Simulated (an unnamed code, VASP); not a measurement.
# Cross-check of InTe between VASP and the unnamed code, part 2 of 3

Aim: how closely do two programs agree when they are given the same cell, functional and k mesh? The cell is taken from a series of runs on this material, whose earlier steps may have relaxed, scaled, displaced or heated it; both programs get it as it stands. Other levels of theory on this material are compared in a session of their own.

VASP 6.6.1 and the unnamed code.

So far: Set-up; the unnamed code: zone-centre phonons, PBE.

### 3. VASP: zone-centre phonons, PBE

Level of this step: PBE; plane waves and PAW (In_d, Te) (VASP).

The same cell, functional and mesh now go to VASP, with its own data sets.

Lines of VASP's logs that name or quote its potential files are left out.

INCAR

```
SYSTEM = InTe
PREC = Accurate
ENCUT = 500
EDIFF = 1E-08
NELM = 120
ISMEAR = 0
SIGMA = 0.01
LREAL = .FALSE.
ALGO = Normal
GGA = PE
NBANDS = 25
LORBIT = 11
LWAVE = .FALSE.
LCHARG = .FALSE.
ISIF = 2
LDIPOL = .TRUE.
IDIPOL = 3
DIPOL = 0.5 0.5 0.319
LVHAR = .TRUE.
IBRION = 8
LASPH = .TRUE.
GGA_COMPAT = .FALSE.
EFERMI = MIDGAP
NELMDL = -8
KPAR = 2
```

POSCAR

```
InTe
1.0
    4.2517421618      0.0000000000      0.0000000000
   -2.1258710809      3.6821167225      0.0000000000
    0.0000000000      0.0000000000     34.5000080000
In Te
2 2
Direct
    0.3333333333      0.6666666667      0.3596052784
    0.3333333333      0.6666666667      0.2780757331
    0.6666666667      0.3333333333      0.4017233045
    0.6666666667      0.3333333333      0.2359577070
```

KPOINTS

```
Automatic mesh
0
Gamma
9 9 1
0 0 0
```

Potentials, in the order of the species: In_d and Te (PBE family, release 64).

On the command line:

```bash
> mpirun -np 2 vasp_std
```

What it wrote:

```text
[banner, memory and clock lines left out]
running    2 mpi-ranks, on    1 nodes
 distrk:  each k-point on    1 cores,    2 groups
 distr:  one band on    1 cores,    1 groups

 POSCAR found type information on POSCAR InTe
 POSCAR found :  2 types and       4 ions
 LDA part: xc-table for (Slater+PW92), standard interpolation
 POSCAR, INCAR and KPOINTS ok, starting setup
 FFT: planning ... GRIDC
 FFT: planning ... GRID_SOFT
 FFT: planning ... GRID
 WAVECAR not read
 entering main loop
       N       E                     dE             d eps       ncg     rms          rms(c)
DAV:   1     0.275713975995E+03    0.27571E+03   -0.14002E+04   688   0.109E+03
DAV:   2     0.122686580268E+02   -0.26345E+03   -0.26047E+03   717   0.274E+02
DAV:   3    -0.119912658254E+02   -0.24260E+02   -0.24182E+02   775   0.109E+02
DAV:   4    -0.128905064234E+02   -0.89924E+00   -0.89884E+00   818   0.251E+01
DAV:   5    -0.129124654871E+02   -0.21959E-01   -0.21958E-01   951   0.364E+00
DAV:   6    -0.129131832745E+02   -0.71779E-03   -0.71778E-03   927   0.517E-01
DAV:   7    -0.129132079404E+02   -0.24666E-04   -0.24666E-04   943   0.940E-02
DAV:   8    -0.129132091523E+02   -0.12119E-05   -0.12116E-05   927   0.189E-02    0.762E+00
DAV:   9    -0.127347358794E+02    0.17847E+00   -0.39066E-01   792   0.786E+00    0.483E+00
DAV:  10    -0.127167783385E+02    0.17958E-01   -0.29467E-01   913   0.405E+00    0.110E+00
DAV:  11    -0.127121746659E+02    0.46037E-02   -0.26234E-02   815   0.185E+00    0.720E-01
DAV:  12    -0.127122249694E+02   -0.50304E-04   -0.34213E-03   839   0.373E-01    0.269E-01
DAV:  13    -0.127123311393E+02   -0.10617E-03   -0.47318E-04   783   0.135E-01    0.590E-02
DAV:  14    -0.127123649422E+02   -0.33803E-04   -0.16715E-04   749   0.661E-02    0.370E-02
[...]
DAV:  23    -0.127126638046E+02   -0.34236E-05   -0.11806E-07   600   0.773E-04    0.234E-04
DAV:  24    -0.127126649953E+02   -0.11906E-05   -0.13203E-08   532   0.588E-04    0.166E-04
DAV:  25    -0.127126657698E+02   -0.77450E-06   -0.72222E-09   515   0.244E-04    0.935E-05
DAV:  26    -0.127126661723E+02   -0.40255E-06   -0.11727E-09   491   0.138E-04    0.800E-05
DAV:  27    -0.127126664689E+02   -0.29655E-06   -0.18515E-09   500   0.187E-04    0.681E-05
DAV:  28    -0.127126664991E+02   -0.30256E-07    0.24915E-09   519   0.118E-04    0.236E-05
DAV:  29    -0.127126665155E+02   -0.16407E-07    0.25501E-09   402   0.684E-05    0.208E-05
DAV:  30    -0.127126665238E+02   -0.83314E-08    0.25861E-09   440   0.479E-05
   1 F= -.12712667E+02 E0= -.12712667E+02  d E =0.000000E+00
 Linear response reoptimize wavefunctions to high precision
DAV:   1    -0.127126665265E+02   -0.26948E-08    0.25989E-09   439   0.257E-05
DAV:   2    -0.127126665266E+02   -0.32742E-10    0.26314E-09   382   0.155E-05
DAV:   3    -0.127126665266E+02    0.10914E-10    0.26292E-09   371   0.102E-05
 Linear response DOF=           4
 Linear response progress:
  Degree of freedom:   1/  4
       N       E                     dE             d eps       ncg     rms          rms(c)
RMM:   1    -0.231624334932E+00   -0.23162E+00   -0.11874E-01  2953   0.419E+00
RMM:   2    -0.234164146131E+00   -0.25398E-02   -0.15466E-02  3413   0.898E-01    0.930E-02
RMM:   3    -0.234207693869E+00   -0.43548E-04   -0.18808E-03  3708   0.290E-01    0.422E-02
RMM:   4    -0.234077637907E+00    0.13006E-03   -0.16868E-04  3840   0.993E-02    0.271E-02
RMM:   5    -0.234052030357E+00    0.25608E-04   -0.21069E-05  3814   0.371E-02    0.556E-03
RMM:   6    -0.234037968898E+00    0.14061E-04    0.14530E-06  4038   0.143E-02    0.169E-03
RMM:   7    -0.234035219615E+00    0.27493E-05    0.28880E-06  4059   0.514E-03    0.806E-04
RMM:   8    -0.234032308975E+00    0.29106E-05    0.21496E-06  3956   0.236E-03    0.180E-04
RMM:   9    -0.234032491660E+00   -0.18269E-06    0.19178E-06  4282   0.106E-03    0.192E-04
RMM:  10    -0.234032474401E+00    0.17260E-07    0.68453E-07  4326   0.571E-04    0.178E-04
RMM:  11    -0.234032484015E+00   -0.96144E-08    0.64377E-07  4101   0.326E-04    0.659E-05
RMM:  12    -0.234032609677E+00   -0.12566E-06    0.37166E-07  4083   0.195E-04    0.448E-05
RMM:  13    -0.234032561365E+00    0.48312E-07    0.25528E-07  4067   0.126E-04    0.163E-05
RMM:  14    -0.234032559784E+00    0.15808E-08    0.13302E-07  4263   0.842E-05    0.156E-05
RMM:  15    -0.234032573655E+00   -0.13871E-07    0.12664E-07  4101   0.587E-05    0.252E-05
RMM:  16    -0.234032561583E+00    0.12072E-07    0.76766E-08  3690   0.452E-05    0.130E-05
RMM:  17    -0.234032564906E+00   -0.33239E-08    0.33575E-08  3437   0.364E-05    0.110E-05
 first order change of Fermi-energy  -0.23840E+00
 force on displaced ion       1 direction 1 :  -4.305   0.000   0.000
 Linear response progress:
  Degree of freedom:   2/  4
       N       E                     dE             d eps       ncg     rms          rms(c)
RMM:   1    -0.388420619025E+00   -0.38842E+00    0.19109E-01   922   0.108E+01
RMM:   2    -0.251861227308E+00    0.13656E+00   -0.11277E-01   990   0.581E+00    0.678E-01
RMM:   3    -0.246522959141E+00    0.53383E-02   -0.77664E-02  1127   0.205E+00    0.194E-01
RMM:   4    -0.246241737474E+00    0.28122E-03   -0.49282E-03  1083   0.548E-01    0.168E-01
RMM:   5    -0.246216299980E+00    0.25437E-04   -0.63041E-04  1140   0.183E-01    0.160E-01
RMM:   6    -0.246148817552E+00    0.67482E-04   -0.17966E-04  1120   0.770E-02    0.102E-01
RMM:   7    -0.246037781296E+00    0.11104E-03   -0.14761E-04  1051   0.798E-02    0.306E-02
RMM:   8    -0.246019300564E+00    0.18481E-04   -0.19878E-05  1187   0.302E-02    0.194E-02
RMM:   9    -0.246034596804E+00   -0.15296E-04    0.16567E-05  1176   0.118E-02    0.286E-02
RMM:  10    -0.245972304864E+00    0.62292E-04   -0.11668E-05  1098   0.184E-02    0.186E-02
RMM:  11    -0.245976384857E+00   -0.40800E-05   -0.87608E-06  1145   0.743E-03    0.162E-02
RMM:  12    -0.245993306945E+00   -0.16922E-04   -0.38524E-08  1039   0.482E-03    0.621E-03
RMM:  13    -0.246015418079E+00   -0.22111E-04   -0.41280E-06  1077   0.536E-03    0.725E-03
RMM:  14    -0.246011256526E+00    0.41616E-05   -0.59509E-06  1025   0.222E-03    0.372E-03
[...]
RMM:  21    -0.246017749664E+00    0.13526E-06   -0.19291E-07  1125   0.126E-04    0.144E-04
RMM:  22    -0.246017566171E+00    0.18349E-06   -0.13808E-08  1139   0.927E-05    0.790E-05
RMM:  23    -0.246017272420E+00    0.29375E-06    0.23680E-08  1183   0.910E-05    0.164E-05
RMM:  24    -0.246017239152E+00    0.33268E-07    0.24206E-08  1123   0.479E-05    0.158E-05
RMM:  25    -0.246017208649E+00    0.30503E-07    0.52415E-09  1205   0.403E-05    0.183E-05
RMM:  26    -0.246017175683E+00    0.32966E-07   -0.13354E-08  1173   0.313E-05    0.125E-05
RMM:  27    -0.246017159832E+00    0.15851E-07   -0.96026E-09  1161   0.250E-05    0.602E-06
RMM:  28    -0.246017152334E+00    0.74979E-08    0.40604E-09  1086   0.232E-05    0.315E-06
 first order change of Fermi-energy  -0.34822E+00
 force on displaced ion       1 direction 3 :  -0.000  -0.000  -6.304
 Linear response progress:
  Degree of freedom:   3/  4
       N       E                     dE             d eps       ncg     rms          rms(c)
RMM:   1    -0.467392668062E-01   -0.46739E-01    0.53224E-02  3946   0.104E+00
RMM:   2    -0.448795164276E-01    0.18598E-02    0.71613E-04  3394   0.415E-01    0.968E-02
RMM:   3    -0.455055404372E-01   -0.62602E-03   -0.12830E-03  3916   0.152E-01    0.420E-02
RMM:   4    -0.456162233145E-01   -0.11068E-03   -0.10158E-04  3827   0.562E-02    0.263E-02
RMM:   5    -0.456781035635E-01   -0.61880E-04   -0.11779E-05  3821   0.214E-02    0.757E-03
RMM:   6    -0.456832039406E-01   -0.51004E-05   -0.37746E-06  3860   0.755E-03    0.328E-03
RMM:   7    -0.456794639503E-01    0.37400E-05    0.47054E-07  3783   0.323E-03    0.561E-04
RMM:   8    -0.456804878393E-01   -0.10239E-05   -0.21259E-08  3989   0.100E-03    0.536E-04
RMM:   9    -0.456804991771E-01   -0.11338E-07    0.32052E-07  4339   0.377E-04    0.566E-04
RMM:  10    -0.456807846094E-01   -0.28543E-06    0.18307E-08  3676   0.201E-04    0.109E-03
RMM:  11    -0.456808380169E-01   -0.53408E-07   -0.46223E-08  3343   0.297E-04    0.400E-04
RMM:  12    -0.456808267618E-01    0.11255E-07    0.99335E-08  3984   0.944E-05    0.250E-04
RMM:  13    -0.456808014827E-01    0.25279E-07    0.42021E-08  4039   0.386E-05    0.158E-04
RMM:  14    -0.456808074531E-01   -0.59704E-08   -0.44530E-08  4004   0.243E-05    0.128E-04
 first order change of Fermi-energy   0.23839E+00
 force on displaced ion       3 direction 1 :  -4.379  -0.001  -0.000
 Linear response progress:
  Degree of freedom:   4/  4
       N       E                     dE             d eps       ncg     rms          rms(c)
RMM:   1    -0.128238327881E+00   -0.12824E+00   -0.77392E-02  1266   0.511E+00
RMM:   2    -0.729940912280E-01    0.55244E-01   -0.98414E-02   995   0.290E+00    0.265E-01
RMM:   3    -0.671208329490E-01    0.58733E-02   -0.88518E-03   979   0.106E+00    0.822E-02
RMM:   4    -0.670367081121E-01    0.84125E-04   -0.11585E-03   954   0.333E-01    0.486E-02
RMM:   5    -0.670447154616E-01   -0.80073E-05   -0.34170E-04  1128   0.113E-01    0.462E-02
RMM:   6    -0.670402231118E-01    0.44923E-05    0.86349E-05  1002   0.578E-02    0.341E-02
RMM:   7    -0.671042980079E-01   -0.64075E-04   -0.19251E-06  1093   0.275E-02    0.114E-02
RMM:   8    -0.671298426150E-01   -0.25545E-04   -0.30216E-05  1051   0.152E-02    0.908E-03
RMM:   9    -0.671666175205E-01   -0.36775E-04   -0.17549E-05   990   0.861E-03    0.169E-02
RMM:  10    -0.671923688149E-01   -0.25751E-04   -0.95196E-06   998   0.624E-03    0.414E-03
RMM:  11    -0.671893956280E-01    0.29732E-05   -0.52686E-06  1106   0.291E-03    0.255E-03
RMM:  12    -0.671887052605E-01    0.69037E-06   -0.37346E-07  1200   0.956E-04    0.224E-03
RMM:  13    -0.671885801074E-01    0.12515E-06   -0.93406E-07  1184   0.309E-04    0.210E-03
RMM:  14    -0.671883932007E-01    0.18691E-06   -0.14680E-08  1068   0.138E-04    0.214E-03
 first order change of Fermi-energy   0.10470E+00
 force on displaced ion       3 direction 3 :  -0.000   0.000  -7.781
 Linear response finished
```

### Going back: the dipole correction in a response run

The input of VASP's phonon run in step 3 combines linear response (IBRION = 8) with the dipole correction (LDIPOL). VASP doesn't warn of that, but in this version the combination can spoil the modes that move atoms along the normal. The modes show it: a free slab can be moved in any direction at no cost, so three of them must be zero, yet only two lie within 10 cm⁻¹ of zero.

The rerun leaves the dipole correction out. Changes to INCAR:

```diff
-LDIPOL = .TRUE.
-IDIPOL = 3
-DIPOL = 0.5 0.5 0.319
-LVHAR = .TRUE.
-KPAR = 2
+KPAR = 4
```

KPAR shares the k points among the ranks. The runs of the test:

| run | LDIPOL |
| --- | --- |
| first run | on |
| rerun | off |
| finite displacements | on |

The modes in cm⁻¹, with imaginary ones negative and each column sorted, so that a row need not be the same vibration throughout:

| no. | first run | rerun | finite displacements |
| --- | --- | --- | --- |
| 1 | -87.9 | -0.2 | -0.2 |
| 2 | -0.2 | -0.2 | -0.2 |
| 3 | -0.2 | -0.2 | -0.1 |
| 4 | 31.8 | 31.8 | 31.8 |
| 5 | 31.8 | 31.8 | 31.8 |
| 6 | 81.4 | 82.4 | 82.4 |
| 7 | 135.9 | 135.9 | 135.8 |
| 8 | 135.9 | 135.9 | 135.8 |
| 9 | 139.9 | 139.9 | 140.0 |
| 10 | 139.9 | 139.9 | 140.0 |
| 11 | 151.6 | 162.6 | 162.9 |
| 12 | 202.9 | 202.3 | 202.5 |

Finite displacements (IBRION = 6) are an independent check, and do work with the dipole correction. Row by row, the rerun and that check differ by at most 0.3 cm⁻¹. The first run was on 2 MPI ranks of Intel Xeon Platinum 8488C (Sapphire Rapids), shared host. The new runs used another build of VASP 6.6.1, on 4 MPI ranks of AMD EPYC (Zen 3) in a virtual machine, shared host.

Row by row, the first run and the rerun differ most at no. 1 (-87.9 against -0.2 cm⁻¹) and no. 11 (151.6 against 162.6 cm⁻¹). The new values replace the first ones. The other numbers above are still those of the first settings.

(Continued in part 3 of 3.)

[Lines on the potential files, build, host, timing and source positions are cut from VASP's logs without a mark.]

[Logs are printed without paths, hosts, clocks, repeated set-up lines and the standing remarks that a program may print on its own settings, such as how far it seeks lower states.]

[Hosts, paths, dates, database ids (printed as entryN), source tags and the programs' standing remarks are cut or masked in the printed files.]

[VASP runs that did not converge can be left out without a line of their own.]
